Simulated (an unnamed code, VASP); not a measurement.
# Cross-check of CsPbCl3 between VASP and the unnamed code

Wanted: the spread between two codes on one cell, functional and k mesh. The cell is taken from a series of runs on this material, whose earlier steps may have relaxed, scaled, displaced or heated it; both programs get it as it stands.

Program: the unnamed code. Level of theory: plane waves, with VASP 6.6.1 beside it; dielectric response at PBE. Results are calculated unless marked as measured.

### 1. The starting structure

Symmetry: Pm-3m, No. 221, cubic system. Conventional cell: a = 5.605 Å, b = 5.605 Å, c = 5.605 Å, α = 90.00°, β = 90.00°, γ = 90.00°. Cs has 12 Cl at 3.96 Å nearest. Nearest to Pb lie 6 Cl at 2.80 Å. Nearest to Cl lie 2 Pb at 2.80 Å and 4 Cs at 3.96 Å. Farther neighbours and most contacts between anions are not listed.

As a file:

```cif
data_structure
_symmetry_space_group_name_H-M 'P 1'
_symmetry_Int_Tables_number 1
_cell_length_a 5.6050
_cell_length_b 5.6050
_cell_length_c 5.6050
_cell_angle_alpha 90.000
_cell_angle_beta 90.000
_cell_angle_gamma 90.000
_cell_volume 176.09
loop_
_atom_site_label
_atom_site_type_symbol
_atom_site_fract_x
_atom_site_fract_y
_atom_site_fract_z
_atom_site_occupancy
Cs1 Cs 0.00000 0.00000 0.00000 1
Pb2 Pb 0.50000 0.50000 0.50000 1
Cl3 Cl 0.50000 0.50000 0.00000 1
Cl4 Cl 0.00000 0.50000 0.50000 1
Cl5 Cl 0.50000 0.00000 0.50000 1
```

### 2. VASP: dielectric response, PBE

The response to a field tests empty states and converges slowly with the mesh.

Lines of VASP's logs that name or quote its potential files are left out.

Input file INCAR:

```
SYSTEM = CsPbCl3
PREC = Accurate
ENCUT = 400
EDIFF = 1E-08
NELM = 120
ISMEAR = 0
SIGMA = 0.01
LREAL = .FALSE.
ALGO = Normal
GGA = PE
NBANDS = 28
LORBIT = 11
LWAVE = .FALSE.
LCHARG = .FALSE.
ISIF = 2
LEPSILON = .TRUE.
LASPH = .TRUE.
GGA_COMPAT = .FALSE.
KPAR = 2
```

Input file POSCAR:

```
CsPbCl3
1.0
    5.6050000000      0.0000000000      0.0000000000
    0.0000000000      5.6050000000      0.0000000000
    0.0000000000      0.0000000000      5.6050000000
Cs Pb Cl
1 1 3
Direct
    0.0000000000      0.0000000000      0.0000000000
    0.5000000000      0.5000000000      0.5000000000
    0.5000000000      0.5000000000      0.0000000000
    0.0000000000      0.5000000000      0.5000000000
    0.5000000000      0.0000000000      0.5000000000
```

Input file KPOINTS:

```
Automatic mesh
0
Gamma
4 4 4
0 0 0
```

PAW data sets: Cs_sv, Pb_d and Cl (PBE family, release 64).

On the command line:

```bash
> mpirun -np 2 vasp_std
```

Numbers of over 12 decimals in the logs are rounded to 6 here.

Output:

```text
[banner, memory and clock lines left out]
running    2 mpi-ranks, on    1 nodes
 distrk:  each k-point on    1 cores,    2 groups
 distr:  one band on    1 cores,    1 groups

 POSCAR found type information on POSCAR CsPbCl
 POSCAR found :  3 types and       5 ions
 LDA part: xc-table for (Slater+PW92), standard interpolation
 POSCAR, INCAR and KPOINTS ok, starting setup
 FFT: planning ... GRIDC
 FFT: planning ... GRID_SOFT
 FFT: planning ... GRID
 WAVECAR not read
 entering main loop
       N       E                     dE             d eps       ncg     rms          rms(c)
DAV:   1     0.380012992719E+03    0.38001E+03   -0.17134E+04   560   0.118E+03
DAV:   2     0.246655475010E+02   -0.35535E+03   -0.34414E+03   700   0.307E+02
DAV:   3    -0.166628171711E+02   -0.41328E+02   -0.40982E+02   668   0.114E+02
DAV:   4    -0.182970696533E+02   -0.16343E+01   -0.16310E+01   784   0.291E+01
DAV:   5    -0.183322600884E+02   -0.35190E-01   -0.35184E-01   732   0.347E+00    0.536E+00
DAV:   6    -0.175037298089E+02    0.82853E+00   -0.16333E+00   776   0.129E+01    0.350E+00
DAV:   7    -0.174646229952E+02    0.39107E-01   -0.62699E-01   828   0.467E+00    0.188E+00
DAV:   8    -0.174791794794E+02   -0.14556E-01   -0.78087E-02   800   0.236E+00    0.259E-01
DAV:   9    -0.174777395700E+02    0.14399E-02   -0.17335E-02   836   0.107E+00    0.128E-01
DAV:  10    -0.174782537686E+02   -0.51420E-03   -0.18332E-03   672   0.256E-01    0.508E-02
DAV:  11    -0.174783362246E+02   -0.82456E-04   -0.17643E-04   756   0.110E-01    0.137E-02
DAV:  12    -0.174783392141E+02   -0.29895E-05   -0.30571E-05   756   0.685E-02    0.577E-03
DAV:  13    -0.174783390601E+02    0.15391E-06   -0.30492E-06   792   0.149E-02    0.212E-03
DAV:  14    -0.174783392173E+02   -0.15714E-06   -0.57410E-07   724   0.629E-03    0.707E-04
DAV:  15    -0.174783392083E+02    0.90304E-08   -0.19772E-08   596   0.124E-03
   1 F= -.17478339E+02 E0= -.17478339E+02  d E =-.100897E-20
 Linear response reoptimize wavefunctions to high precision
DAV:   1    -0.174783392410E+02   -0.32787E-07   -0.71516E-09   628   0.616E-04
DAV:   2    -0.174783392411E+02   -0.55479E-10   -0.36188E-10   428   0.135E-04
 Linear response G [H, r] |phi>, progress :
  Direction:   1
       N       E                     dE             d eps       ncg     rms
RMM:   1    -0.191002383096E+03   -0.19100E+03    0.32473E+01  1008   0.120E+02
RMM:   2    -0.191740525688E+03   -0.73814E+00   -0.41194E+01   905   0.318E+01
RMM:   3    -0.191583092471E+03    0.15743E+00   -0.41186E+00   945   0.102E+01
RMM:   4    -0.191517745670E+03    0.65347E-01   -0.65328E-01   984   0.391E+00
RMM:   5    -0.191506767750E+03    0.10978E-01   -0.76813E-02   974   0.133E+00
RMM:   6    -0.191505940223E+03    0.82753E-03   -0.13909E-02   994   0.552E-01
RMM:   7    -0.191505817879E+03    0.12234E-03   -0.22740E-03  1019   0.221E-01
RMM:   8    -0.191505807971E+03    0.99079E-05   -0.59470E-04  1038   0.107E-01
RMM:   9    -0.191505820447E+03   -0.12476E-04   -0.40501E-04  1032   0.513E-02
RMM:  10    -0.191505818536E+03    0.19109E-05   -0.30272E-04  1040   0.253E-02
RMM:  11    -0.191505821099E+03   -0.25634E-05   -0.68341E-04  1017   0.161E-02
RMM:  12    -0.191505820240E+03    0.85888E-06   -0.37602E-04  1019   0.133E-02
RMM:  13    -0.191505820109E+03    0.13165E-06   -0.48186E-05  1039   0.119E-02
RMM:  14    -0.191505819349E+03    0.75984E-06   -0.56400E-04  1066   0.113E-02
RMM:  15    -0.191505819630E+03   -0.28148E-06   -0.77104E-04  1061   0.111E-02
RMM:  16    -0.191505819750E+03   -0.11954E-06   -0.10419E-04  1075   0.109E-02
 Linear response G [H, r] |phi>, progress :
  Direction:   2
       N       E                     dE             d eps       ncg     rms
RMM:   1    -0.175782594551E+03   -0.17578E+03    0.18606E+02   995   0.123E+02
RMM:   2    -0.169343225521E+03    0.64394E+01   -0.33185E+01   916   0.321E+01
RMM:   3    -0.170568768343E+03   -0.12255E+01   -0.28312E+00   960   0.106E+01
RMM:   4    -0.170659256070E+03   -0.90488E-01   -0.55936E-01  1004   0.439E+00
RMM:   5    -0.170665143436E+03   -0.58874E-02   -0.57726E-02   985   0.141E+00
RMM:   6    -0.170665529488E+03   -0.38605E-03    0.15031E-04  1018   0.613E-01
RMM:   7    -0.170665692185E+03   -0.16270E-03    0.94198E-03  1019   0.276E-01
RMM:   8    -0.170665610629E+03    0.81556E-04    0.12758E-02  1046   0.129E-01
RMM:   9    -0.170665560514E+03    0.50115E-04    0.14244E-02  1036   0.583E-02
RMM:  10    -0.170665518917E+03    0.41598E-04    0.90059E-03  1055   0.279E-02
RMM:  11    -0.170665666518E+03   -0.14760E-03    0.10716E-02  1042   0.169E-02
RMM:  12    -0.170665658004E+03    0.85144E-05    0.16619E-02  1041   0.129E-02
RMM:  13    -0.170665697325E+03   -0.39322E-04    0.98527E-03  1050   0.116E-02
RMM:  14    -0.170665622957E+03    0.74369E-04    0.11691E-02  1072   0.110E-02
RMM:  15    -0.170665648514E+03   -0.25558E-04    0.10806E-02  1073   0.108E-02
[...]
RMM:  11    -0.299810767114E+01   -0.30291E-09    0.55368E-06   789   0.116E-03
RMM:  12    -0.299810768012E+01   -0.89848E-08   -0.46230E-07   774   0.953E-04
RMM:  13    -0.299810766720E+01    0.12926E-07   -0.97150E-06   785   0.874E-04
RMM:  14    -0.299810766608E+01    0.11202E-08   -0.23047E-06   780   0.778E-04
RMM:  15    -0.299810767194E+01   -0.58596E-08   -0.33438E-06   770   0.746E-04
[...]
RMM:  10    -0.983053784238E+00   -0.22618E-07   -0.10158E-06   846   0.210E-03
RMM:  11    -0.983053788284E+00   -0.40455E-08   -0.13065E-06   832   0.150E-03
RMM:  12    -0.983053794346E+00   -0.60617E-08   -0.18011E-06   814   0.113E-03
RMM:  13    -0.983053795883E+00   -0.15375E-08   -0.15118E-06   828   0.987E-04
RMM:  14    -0.983053795147E+00    0.73653E-09   -0.12497E-06   834   0.881E-04
RMM:  15    -0.983053796352E+00   -0.12055E-08   -0.10754E-06   827   0.857E-04
RMM:  16    -0.983053795601E+00    0.75114E-09   -0.97927E-07   831   0.848E-04
RMM:  17    -0.983053795959E+00   -0.35785E-09   -0.11510E-06   836   0.844E-04
 change of polarisation eV/A/(eV/A) component  3 :    -0.036    -0.095     1.966
 dielectric tensor                  component  3 :    -0.037    -0.098     3.020
 Linear response to external field, progress :
  Direction:   1
       N       E                     dE             d eps       ncg     rms          rms(c)
RMM:   1    -0.184252103903E+01   -0.18425E+01   -0.94205E+00  1860   0.498E+00
RMM:   2    -0.191561045322E+01   -0.73089E-01   -0.64908E-02  1695   0.116E+00    0.251E+00
RMM:   3    -0.178869005069E+01    0.12692E+00   -0.24076E-01  1605   0.213E+00    0.128E+00
RMM:   4    -0.184311461781E+01   -0.54425E-01   -0.21834E-01  1730   0.195E+00    0.415E-01
RMM:   5    -0.188353674558E+01   -0.40422E-01   -0.11172E-02  1749   0.593E-01    0.908E-02
RMM:   6    -0.189172326003E+01   -0.81865E-02   -0.12618E-03  1746   0.226E-01    0.394E-02
RMM:   7    -0.189482127531E+01   -0.30980E-02   -0.73524E-04  1785   0.115E-01    0.267E-02
RMM:   8    -0.189428941546E+01    0.53186E-03   -0.85699E-05  1718   0.575E-02    0.845E-03
RMM:   9    -0.189429518353E+01   -0.57681E-05   -0.84967E-05  1856   0.366E-02    0.130E-02
RMM:  10    -0.189448280113E+01   -0.18762E-03   -0.32056E-05  1751   0.197E-02    0.158E-03
RMM:  11    -0.189450015386E+01   -0.17353E-04    0.16300E-05  1827   0.861E-03    0.113E-03
RMM:  12    -0.189449478148E+01    0.53724E-05   -0.51233E-06  1818   0.378E-03    0.211E-04
RMM:  13    -0.189450403766E+01   -0.92562E-05   -0.14211E-06  1804   0.168E-03    0.153E-04
RMM:  14    -0.189450204347E+01    0.19942E-05   -0.11718E-06  1790   0.107E-03    0.128E-04
RMM:  15    -0.189450113586E+01    0.90761E-06   -0.12901E-06  1736   0.842E-04    0.546E-05
RMM:  16    -0.189450066848E+01    0.46738E-06   -0.89998E-07  1802   0.765E-04    0.760E-06
 change of polarisation eV/A/(eV/A) component  1 :     3.501    -0.074    -0.074
 dielectric tensor                  component  1 :     4.598    -0.076    -0.076
 Linear response to external field, progress :
  Direction:   2
       N       E                     dE             d eps       ncg     rms          rms(c)
RMM:   1    -0.184250553186E+01   -0.18425E+01   -0.94203E+00  1858   0.498E+00
RMM:   2    -0.191535326570E+01   -0.72848E-01   -0.54800E-02  1699   0.116E+00    0.251E+00
RMM:   3    -0.178844424749E+01    0.12691E+00   -0.24050E-01  1603   0.213E+00    0.128E+00
RMM:   4    -0.184309135885E+01   -0.54647E-01   -0.21937E-01  1729   0.195E+00    0.416E-01
RMM:   5    -0.188351468083E+01   -0.40423E-01   -0.11284E-02  1747   0.594E-01    0.913E-02
RMM:   6    -0.189173352818E+01   -0.82188E-02   -0.12672E-03  1743   0.226E-01    0.394E-02
RMM:   7    -0.189485417722E+01   -0.31206E-02   -0.76381E-04  1785   0.117E-01    0.273E-02
RMM:   8    -0.189430710623E+01    0.54707E-03   -0.11920E-04  1722   0.576E-02    0.880E-03
RMM:   9    -0.189428840158E+01    0.18705E-04   -0.97755E-05  1857   0.379E-02    0.136E-02
RMM:  10    -0.189448230870E+01   -0.19391E-03   -0.21656E-05  1739   0.202E-02    0.173E-03
RMM:  11    -0.189449490808E+01   -0.12599E-04   -0.32277E-05  1818   0.870E-03    0.103E-03
RMM:  12    -0.189449322101E+01    0.16871E-05   -0.49047E-06  1818   0.371E-03    0.395E-04
RMM:  13    -0.189450375357E+01   -0.10533E-04   -0.47874E-06  1839   0.179E-03    0.631E-05
RMM:  14    -0.189450309515E+01    0.65841E-06   -0.76823E-07  1845   0.116E-03    0.955E-05
RMM:  15    -0.189450246047E+01    0.63469E-06   -0.13558E-06  1674   0.853E-04    0.650E-05
RMM:  16    -0.189450217383E+01    0.28663E-06   -0.63814E-07  1698   0.776E-04    0.240E-05
RMM:  17    -0.189450198028E+01    0.19356E-06   -0.12649E-06  1633   0.731E-04    0.112E-05
RMM:  18    -0.189450199084E+01   -0.10560E-07   -0.15973E-07  1594   0.716E-04    0.671E-06
 change of polarisation eV/A/(eV/A) component  2 :    -0.074     3.501    -0.074
 dielectric tensor                  component  2 :    -0.076     4.598    -0.076
 Linear response to external field, progress :
  Direction:   3
       N       E                     dE             d eps       ncg     rms          rms(c)
RMM:   1    -0.184272302751E+01   -0.18427E+01   -0.94225E+00  1853   0.497E+00
RMM:   2    -0.191530551806E+01   -0.72582E-01   -0.55519E-02  1700   0.117E+00    0.251E+00
RMM:   3    -0.178855888846E+01    0.12675E+00   -0.24058E-01  1601   0.213E+00    0.128E+00
RMM:   4    -0.184308148459E+01   -0.54523E-01   -0.21870E-01  1727   0.195E+00    0.415E-01
RMM:   5    -0.188368427966E+01   -0.40603E-01   -0.11393E-02  1750   0.589E-01    0.897E-02
RMM:   6    -0.189173292494E+01   -0.80486E-02   -0.12667E-03  1740   0.224E-01    0.384E-02
RMM:   7    -0.189475625470E+01   -0.30233E-02   -0.66186E-04  1786   0.110E-01    0.241E-02
RMM:   8    -0.189430588768E+01    0.45037E-03   -0.99030E-05  1720   0.518E-02    0.823E-03
RMM:   9    -0.189429233794E+01    0.13550E-04   -0.63184E-05  1848   0.361E-02    0.132E-02
RMM:  10    -0.189448573781E+01   -0.19340E-03   -0.14793E-05  1737   0.197E-02    0.178E-03
RMM:  11    -0.189449656229E+01   -0.10824E-04   -0.33279E-05  1823   0.870E-03    0.826E-04
RMM:  12    -0.189448995787E+01    0.66044E-05   -0.51053E-06  1815   0.356E-03    0.584E-04
RMM:  13    -0.189450328906E+01   -0.13331E-04    0.41028E-07  1841   0.185E-03    0.758E-05
RMM:  14    -0.189450182510E+01    0.14640E-05   -0.23253E-06  1866   0.119E-03    0.111E-04
RMM:  15    -0.189450141561E+01    0.40949E-06   -0.17570E-06  1701   0.841E-04    0.808E-05
RMM:  16    -0.189450145686E+01   -0.41254E-07   -0.15073E-06  1674   0.759E-04    0.468E-05
RMM:  17    -0.189450111045E+01    0.34641E-06   -0.22926E-06  1716   0.728E-04    0.218E-05
RMM:  18    -0.189450104621E+01    0.64243E-07   -0.23416E-06  1660   0.712E-04    0.926E-06
 change of polarisation eV/A/(eV/A) component  3 :    -0.036    -0.112     3.501
 dielectric tensor                  component  3 :    -0.037    -0.115     4.598
 Born effective charges drift removed
```

Parts of OUTCAR (step 2):

```text
ion  position               nearest neighbor table
   1  0.000  0.000  0.000-
   2  0.500  0.500  0.500-   3 2.80   4 2.80   5 2.80   3 2.80   5 2.80   4 2.80
   3  0.500  0.500  0.000-   2 2.80   2 2.80
   4  0.000  0.500  0.500-   2 2.80   2 2.80
   5  0.500  0.000  0.500-   2 2.80   2 2.80

  LATTYP: Found a simple cubic cell.
 ALAT       =     5.6050000000

 Subroutine GETGRP returns: Found 48 space group operations
 (whereof 48 operations were pure point group operations)

The static configuration has the point symmetry O_h .

 Found     10 irreducible k-points:

   k-points           NKPTS =     10   k-points in BZ     NKDIM =     10   number of bands    NBANDS=     28

   dimension x,y,z NGX =    40 NGY =   40 NGZ =   40
   dimension x,y,z NGXF=    80 NGYF=   80 NGZF=   80

   ENCUT  =  400.0 eV  29.40 Ry    5.42 a.u.   9.14  9.14  9.14*2*pi/ulx,y,z

   NELECT =      44.0000    total number of electrons

 k-points in reciprocal lattice and weights: Automatic mesh
   0.00000000  0.00000000  0.00000000       0.016
   0.25000000  0.00000000  0.00000000       0.094
   0.50000000  0.00000000  0.00000000       0.047
   0.25000000  0.25000000  0.00000000       0.188
   0.50000000  0.25000000  0.00000000       0.188
   0.50000000  0.50000000  0.00000000       0.047
   0.25000000  0.25000000  0.25000000       0.125
   0.50000000  0.25000000  0.25000000       0.188
   0.50000000  0.50000000  0.25000000       0.094
   0.50000000  0.50000000  0.50000000       0.016

 average (electrostatic) potential at core
       1 -49.3286       2 -95.3246       3 -93.3948       4 -93.3948       5 -93.3948

  Total        1.9781626      1.9781626      1.9781626     -0.0000000      0.0000000     -0.0000000
  in kB       17.9988901     17.9988901     17.9988901     -0.0000000      0.0000000     -0.0000000
  external PRESSURE =      17.9988901 kB  Pullay stress =       0.0000000 kB

  energy-cutoff  :      400.00
  volume of cell :      176.09
      direct lattice vectors                 reciprocal lattice vectors
     5.605000000  0.000000000  0.000000000     0.178412132  0.000000000  0.000000000
     0.000000000  5.605000000  0.000000000     0.000000000  0.178412132  0.000000000
     0.000000000  0.000000000  5.605000000     0.000000000  0.000000000  0.178412132

 POSITION                                       TOTAL-FORCE (eV/Angst)
 -----------------------------------------------------------------------------------
      0.00000      0.00000      0.00000         0.000000      0.000000      0.000000
      2.80250      2.80250      2.80250         0.000000      0.000000      0.000000
      2.80250      2.80250      0.00000         0.000000      0.000000      0.000000
      0.00000      2.80250      2.80250         0.000000      0.000000      0.000000
      2.80250      0.00000      2.80250         0.000000      0.000000      0.000000
 -----------------------------------------------------------------------------------
    total drift:                                0.000000      0.000000     -0.000000

 MACROSCOPIC STATIC DIELECTRIC TENSOR (including local field effects in DFT)
 ------------------------------------------------------
           4.598036    -0.000000     0.000000
          -0.000000     4.598036     0.000000
          -0.000000    -0.000000     4.598036
 ------------------------------------------------------

 PIEZOELECTRIC TENSOR (including local field effects)  for field in x, y, z        (C/m^2)
          XX          YY          ZZ          XY          YZ          ZX
  --------------------------------------------------------------------------------
  x     0.00000     0.00000     0.00000     0.00000     0.00000     0.00000
  y     0.00000     0.00000     0.00000     0.00000     0.00000     0.00000
  z     0.00000     0.00000     0.00000     0.00000     0.00000     0.00000

 BORN EFFECTIVE CHARGES (including local field effects) (in |e|, cummulative output)
 ---------------------------------------------------------------------------------
 ion    1
    1     1.42922     0.00000     0.00000
    2     0.00000     1.42922     0.00000
    3     0.00000     0.00000     1.42922
 ion    2
    1     3.98893     0.00000     0.00000
    2    -0.00000     3.98893     0.00000
    3    -0.00000    -0.00000     3.98893
 ion    3
    1    -0.51461     0.00000    -0.00000
    2     0.00000    -0.51461     0.00000
    3     0.00000     0.00000    -4.38892
 ion    4
    1    -4.38892    -0.00000    -0.00000
    2     0.00000    -0.51461    -0.00000
    3     0.00000    -0.00000    -0.51461
 ion    5
    1    -0.51461    -0.00000    -0.00000
    2     0.00000    -4.38892     0.00000
    3    -0.00000     0.00000    -0.51461
```

The dielectric response converges more slowly with the mesh than energies do, so tensor and charges may still move on a finer one.

### A fault in the set-up: too coarse a k mesh for the dielectric tensor

The dielectric tensor of VASP's dielectric run in step 2 comes from a 4×4×4 mesh. It converges far more slowly with the k mesh than the energy does, because the transitions with the least energy weigh most and often lie in a small part of the zone. VASP doesn't warn of that, so only denser meshes can show it.

The rerun has a denser mesh.

KPOINTS:

```
Automatic mesh
0
Gamma
12 12 12
0 0 0
```

VASP rounds the bands to 32 for these ranks. The runs side by side:

| run | k mesh | ε∞ xx | Born charge xx of the first Cs (e) | Born charge xx of the first Cl (e) | Born charge zz of the first Cl (e) |
| --- | --- | --- | --- | --- | --- |
| first run | 4×4×4 | 4.598 | 1.429 | -0.515 | -4.389 |
| the same again | 4×4×4 | 4.598 | 1.429 | -0.515 | -4.389 |
| test | 6×6×6 | 4.091 | 1.336 | -0.690 | -3.894 |
| test | 8×8×8 | 3.977 | 1.321 | -0.720 | -3.813 |
| rerun | 12×12×12 | 3.944 | 1.318 | -0.726 | -3.797 |

The last two rows agree within 0.033 in ε∞ and 0.017 e, so these results are converged in this setting to about that. The first run was on 2 MPI ranks of Intel Xeon Platinum 8259CL at 2.50GHz (Skylake/Cascade Lake), shared host. The new runs used another build of VASP 6.6.1, on 16 MPI ranks of AMD EPYC (Zen 3) in a virtual machine, shared host.

ε∞ xx goes from 4.598 to 3.944 (-14.2 %), the Born charge xx of the first Cs goes from 1.429 to 1.318 e (-7.8 %) and the Born charge xx of the first Cl goes from -0.515 to -0.726 e (+41.1 %). The new values replace the first ones. The other numbers above are still those of the first settings.

(Continued in part 2 of 2.)

[Lines on the potential files, build, host, timing and source positions are cut from VASP's logs without a mark.]

[Logs are printed without paths, hosts, clocks, repeated set-up lines and the standing remarks that a program may print on its own settings, such as how far it seeks lower states.]

[Hosts, paths, dates, database ids (printed as entryN), source tags and the programs' standing remarks are cut or masked in the printed files.]
